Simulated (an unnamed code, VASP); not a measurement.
# MoS2 in two plane-wave programs, part 3 of 3

One calculation is typed for both programs; each brings its own data sets. How far apart do they land? The cell is taken from a series of runs on this material, whose earlier steps may have relaxed, scaled, displaced or heated it; both programs get it as it stands.

VASP 6.6.1 and the unnamed code.

So far: Starting point; the unnamed code: zone-centre phonons, PBEsol, pair 1; VASP: zone-centre phonons, PBEsol, pair 1; Comparison; VASP: zone-centre phonons, PBEsol, pair 2; the unnamed code: zone-centre phonons, PBEsol, pair 2.

**8. The unnamed code: zone-centre phonons, PBEsol, pair 3**

Level of this step: the unnamed code beside VASP: Kohn-Sham DFT, plane waves, PBEsol (unnamed code).

Second derivatives magnify differences that forces hide, and they need a tight electronic threshold.

The cell is taken from a series of runs on this material, whose earlier steps may have relaxed, scaled, displaced or heated it; both programs get it as it stands.

Input file input.yaml:

```yaml
crystal:
  lattice:
    - [3.1406000642, 0.0, 0.0]
    - [-1.5703000321, 2.7470378331, 0.0]
    - [0.0, 0.0, 30.0]
  atoms:
    - { symbol: Mo, position: [0.3337171203, 0.6674342406, 0.3333333333] }
    - { symbol: S, position: [0.6664747732, 0.3329495464, 0.3850995516] }
    - { symbol: S, position: [0.6664747732, 0.3329495464, 0.2815671151] }
  periodic: [true, true, false]
kpoints:
  mp_grid: { grid: [12, 12, 1] }
hamiltonian:
  xc: pbesol
  pseudopotentials: { kind: paw, paw: { folder: soft_1 }, xc_functional: pbe }
scf:
  occupations: { method: fixed }
output:
  eigenvalues: true
phonons:
  method: dfpt
```

Started as:

```sh
dft run input.yaml --threads 4 --pin off --max-ram 16384MiB --backend cpu --events-out ev --progress --plain --runs-dir out
```

Numbers of over 12 decimals in the logs are rounded to 6 here.

Output:

```text
[...]
Crystal: 3 atoms, lattice volume = 258.820 Å³
Basis set: ecut = 420 eV, 5009 PW (Γ), exchange–correlation on 48×48×432 points (8 copies of the dense FFT grid, shifted against one another)
Bands: 17, of which v1, the nominal top of the filled ones, is band 13 counted from 1 (12 counted from 0)
Symmetry: 4 space group operations
k-points: 43 of 144 (irreducible under 2 space group operations, time reversal used)
[...]
k-point 2: bands = [... 9 lower, -8.1550, -8.0005, -7.0474, -6.2924, -3.6442, -3.3359, -3.1978, -2.4903]
  k-point 42: bands = [... 9 lower, -9.2805, -8.9277, -7.5754, -6.5393, -3.7203, -2.9997, -2.8497, -1.2357]
[...]
ASR residual: 3.854e-4 → 0.000e0 eV/Å²; symmetrization residual: 5.097e-6 eV/Å²
  ASR residual per site (eV/Å²): 3.85e-4 4.73e-5 4.73e-5
  Γ frequencies (cm⁻¹): 0.00 0.00 0.00 283.71 285.11 382.84 385.44 406.11 470.03
[...]
[key lines of the parts left out:]
SCF converged after 10 iterations
Free energy (F): -6670.170597 eV
Fermi energy:    -5.993392 eV
```

The job ended after 28 s (4 threads of Intel Xeon Platinum 8488C (Sapphire Rapids), shared host; peak memory 1.1 GiB).

**9. VASP: zone-centre phonons, PBEsol, pair 3**

The same cell, functional and mesh now go to VASP, with its own data sets.

Input file INCAR:

```
SYSTEM = MoS2
PREC = Accurate
ENCUT = 500
EDIFF = 1E-08
NELM = 120
ISMEAR = 0
SIGMA = 0.01
LREAL = .FALSE.
ALGO = Normal
GGA = PS
NBANDS = 19
LASPH = .TRUE.
LORBIT = 11
LWAVE = .FALSE.
LCHARG = .FALSE.
ISIF = 2
LDIPOL = .TRUE.
IDIPOL = 3
DIPOL = 0.5 0.5 0.333
LVHAR = .TRUE.
IBRION = 8
GGA_COMPAT = .FALSE.
EFERMI = MIDGAP
NELMDL = -8
KPAR = 2
```

Input file POSCAR:

```
MoS2
1.0
    3.1406000642      0.0000000000      0.0000000000
   -1.5703000321      2.7470378331      0.0000000000
    0.0000000000      0.0000000000     30.0000000000
Mo S
1 2
Direct
    0.3337171203      0.6674342406      0.3333333333
    0.6664747732      0.3329495464      0.3850995516
    0.6664747732      0.3329495464      0.2815671151
```

Input file KPOINTS:

```
Automatic mesh
0
Gamma
12 12 1
0 0 0
```

The projector-augmented-wave data sets are Mo_sv and S (PBE family, release 64).

Started as:

```sh
mpirun -np 2 vasp_std
```

Output:

```text
[... set-up lines as in an earlier step ...]
 entering main loop
       N       E                     dE             d eps       ncg     rms          rms(c)
DAV:   1     0.148606129218E+03    0.14861E+03   -0.12800E+04  2322   0.100E+03
DAV:   2    -0.120278162088E+02   -0.16063E+03   -0.15679E+03  2322   0.215E+02
DAV:   3    -0.247411525516E+02   -0.12713E+02   -0.12665E+02  2231   0.564E+01
DAV:   4    -0.249009997376E+02   -0.15985E+00   -0.15947E+00  2144   0.715E+00
[...]
DAV:  28    -0.234212194358E+02   -0.65781E-07    0.48873E-10  1264   0.640E-05    0.357E-05
DAV:  29    -0.234212194500E+02   -0.14178E-07    0.70799E-10  1126   0.269E-05    0.157E-05
DAV:  30    -0.234212194536E+02   -0.36357E-08    0.72243E-10  1045   0.183E-05
   1 F= -.23421219E+02 E0= -.23421219E+02  d E =0.000000E+00
 Linear response reoptimize wavefunctions to high precision
DAV:   1    -0.234212194550E+02   -0.13629E-08    0.74014E-10  1184   0.112E-05
DAV:   2    -0.234212194549E+02    0.61846E-10    0.73846E-10  1150   0.373E-06
 Linear response DOF=           6
 Linear response progress:
[...]
RMM:  12    -0.916901612475E-01   -0.91386E-07    0.34275E-08  3038   0.604E-05    0.454E-06
RMM:  13    -0.916901393690E-01    0.21879E-07    0.56747E-08  3140   0.539E-05    0.114E-06
RMM:  14    -0.916901448751E-01   -0.55062E-08    0.27611E-08  2757   0.509E-05    0.857E-07
 first order change of Fermi-energy  -0.47728E-02
 force on displaced ion       2 direction 2 :   0.000  -9.920   0.149
 Linear response progress:
  Degree of freedom:   6/  6
       N       E                     dE             d eps       ncg     rms          rms(c)
RMM:   1    -0.211623358179E+00   -0.21162E+00   -0.29006E-01  4250   0.233E+00
RMM:   2    -0.153595031815E+00    0.58028E-01   -0.26559E-02  2775   0.802E-01    0.419E-01
RMM:   3    -0.149012454711E+00    0.45826E-02   -0.19734E-02  2826   0.470E-01    0.322E-01
RMM:   4    -0.147517465336E+00    0.14950E-02   -0.15240E-03  2513   0.177E-01    0.166E-01
[...]
RMM:  24    -0.148229278666E+00   -0.68124E-07    0.30880E-09  2867   0.390E-05    0.600E-07
RMM:  25    -0.148229304591E+00   -0.25926E-07    0.13161E-08  2766   0.374E-05    0.560E-07
RMM:  26    -0.148229310198E+00   -0.56068E-08   -0.17181E-09  2422   0.369E-05    0.172E-07
 first order change of Fermi-energy   0.14522E+01
 force on displaced ion       2 direction 3 :  -0.000   0.151 -10.276
 Linear response finished
```

OUTCAR, selected parts (step 9):

```text
  Total       -0.1777037     -0.7420706     -0.0214064      0.0000000      0.0000000      0.0000000
  in kB       -1.1000402     -4.5936433     -0.1325120      0.0000000      0.0000000      0.0000000
  external PRESSURE =      -1.9420652 kB  Pullay stress =       0.0000000 kB

 POSITION                                       TOTAL-FORCE (eV/Angst)
 -----------------------------------------------------------------------------------
      0.00000      1.83347     10.00000         0.000000     -0.000181      0.000000
      1.57030      0.91463     11.55299        -0.000000      0.000091      0.000568
      1.57030      0.91463      8.44701        -0.000000      0.000091     -0.000568
 -----------------------------------------------------------------------------------
    total drift:                               -0.000000      0.000047      0.000080

[... 1 part as in an earlier step ...]

[... 1 further part left out ...]
```

**10. Side by side**

Both answers:

| quantity | unnamed code | VASP | difference |
| --- | --- | --- | --- |
| frequency 1 of the sorted lists (cm⁻¹) | 0.0 | -220.8 | +220.8 |

That frequency is where the two lists differ most. Here are all the zone-centre modes by rising frequency (cm⁻¹; imaginary ones negative). Three are rigid translations and should lie at zero:

| program | modes |
| --- | --- |
| unnamed code | 0.0, 0.0, 0.0, 283.7, 285.1, 382.8, 385.4, 406.1, 470.0 |
| VASP | -220.8, -0.1, 0.0, 283.6, 284.9, 382.6, 385.2, 406.0, 492.6 |

Not compared: the zone-centre modes one by one (VASP has an acoustic mode far from zero). Where the cell holds vacuum, a pressure given here is an average over it and none of the material.

**11. Results**

| Quantity | Value |
| --- | --- |
| difference in frequency 1 of the sorted lists (zone-centre phonons, PBEsol, pair 1) | 222 cm⁻¹ |
| difference in frequency 1 of the sorted lists (zone-centre phonons, PBEsol, pair 2) | 221 cm⁻¹ |
| difference in frequency 1 of the sorted lists (zone-centre phonons, PBEsol, pair 3) | 221 cm⁻¹ |

The difference in frequency 1 of the sorted lists is 222 cm⁻¹ (zone-centre phonons, PBEsol, pair 1). What causes the difference of the zone-centre phonons, PBEsol, pair 1 pair stays open here. What causes the difference of the zone-centre phonons, PBEsol, pair 2 pair stays open here. What causes the difference of the zone-centre phonons, PBEsol, pair 3 pair stays open here. How closely two codes agree says nothing of how well the functional describes the real material.

**A fault in the set-up: the dipole correction in a response run**

Step 3, named below, is in an earlier part.

The input of VASP's phonon run in step 3 combines linear response (IBRION = 8) with the dipole correction (LDIPOL). VASP doesn't warn of that, but in this version the combination can spoil the modes that move atoms along the normal. The modes show it: a free slab can be moved in any direction at no cost, so three of them must be zero, yet only two lie within 10 cm⁻¹ of zero.

The rerun leaves the dipole correction out. Changes to INCAR:

```diff
-LDIPOL = .TRUE.
-IDIPOL = 3
-DIPOL = 0.5 0.5 0.333
-LVHAR = .TRUE.
-KPAR = 2
+KPAR = 8
```

KPAR shares the k points among the ranks. The runs side by side:

| run | LDIPOL |
| --- | --- |
| first run | on |
| rerun | off |
| finite displacements | on |

The modes in cm⁻¹, with imaginary ones negative and each column sorted, so that a row need not be the same vibration throughout:

| no. | first run | rerun | finite displacements |
| --- | --- | --- | --- |
| 1 | -221.9 | -0.1 | 0.0 |
| 2 | -0.1 | -0.1 | 0.0 |
| 3 | -0.1 | -0.1 | 0.0 |
| 4 | 285.3 | 285.3 | 285.4 |
| 5 | 285.3 | 285.3 | 285.4 |
| 6 | 386.3 | 386.3 | 386.2 |
| 7 | 386.3 | 386.3 | 386.2 |
| 8 | 406.5 | 406.3 | 406.2 |
| 9 | 494.9 | 472.2 | 472.2 |

Finite displacements (IBRION = 6) are an independent check, and do work with the dipole correction. Row by row, the rerun and that check differ by at most 0.1 cm⁻¹. The first run was on 2 MPI ranks of Intel Xeon Platinum 8488C (Sapphire Rapids), shared host. The new runs used another build of VASP 6.6.1, on 8 MPI ranks of AMD EPYC (Zen 3) in a virtual machine, shared host.

Other runs of this study shared this setting, and were rerun too (modes are numbered from the lowest):

| run | quantity | first | rerun |
| --- | --- | --- | --- |
| PBEsol phonon run, first cell vector 3.172 Å | mode 1 (cm⁻¹) | -220.8 | -0.1 |
|  | mode 9 (cm⁻¹) | 492.6 | 470.0 |
| PBEsol phonon run, first cell vector 3.141 Å (step 9) | mode 1 (cm⁻¹) | -220.8 | -0.1 |
|  | mode 9 (cm⁻¹) | 492.6 | 470.0 |

Row by row, the first run and the rerun differ most at no. 1 (-221.9 against -0.1 cm⁻¹) and no. 9 (494.9 against 472.2 cm⁻¹). These values supersede the first ones. Other numbers and conclusions above still rest on the first settings, and may be off too.

[Lines on the potential files, build, host, timing and source positions are cut from VASP's logs without a mark.]

[Logs are printed without paths, hosts, clocks, repeated set-up lines and the standing remarks that a program may print on its own settings, such as how far it seeks lower states.]

[Hosts, paths, dates, database ids (printed as entryN), source tags and the programs' standing remarks are cut or masked in the printed files.]

[VASP runs that did not converge can be left out without a line of their own.]
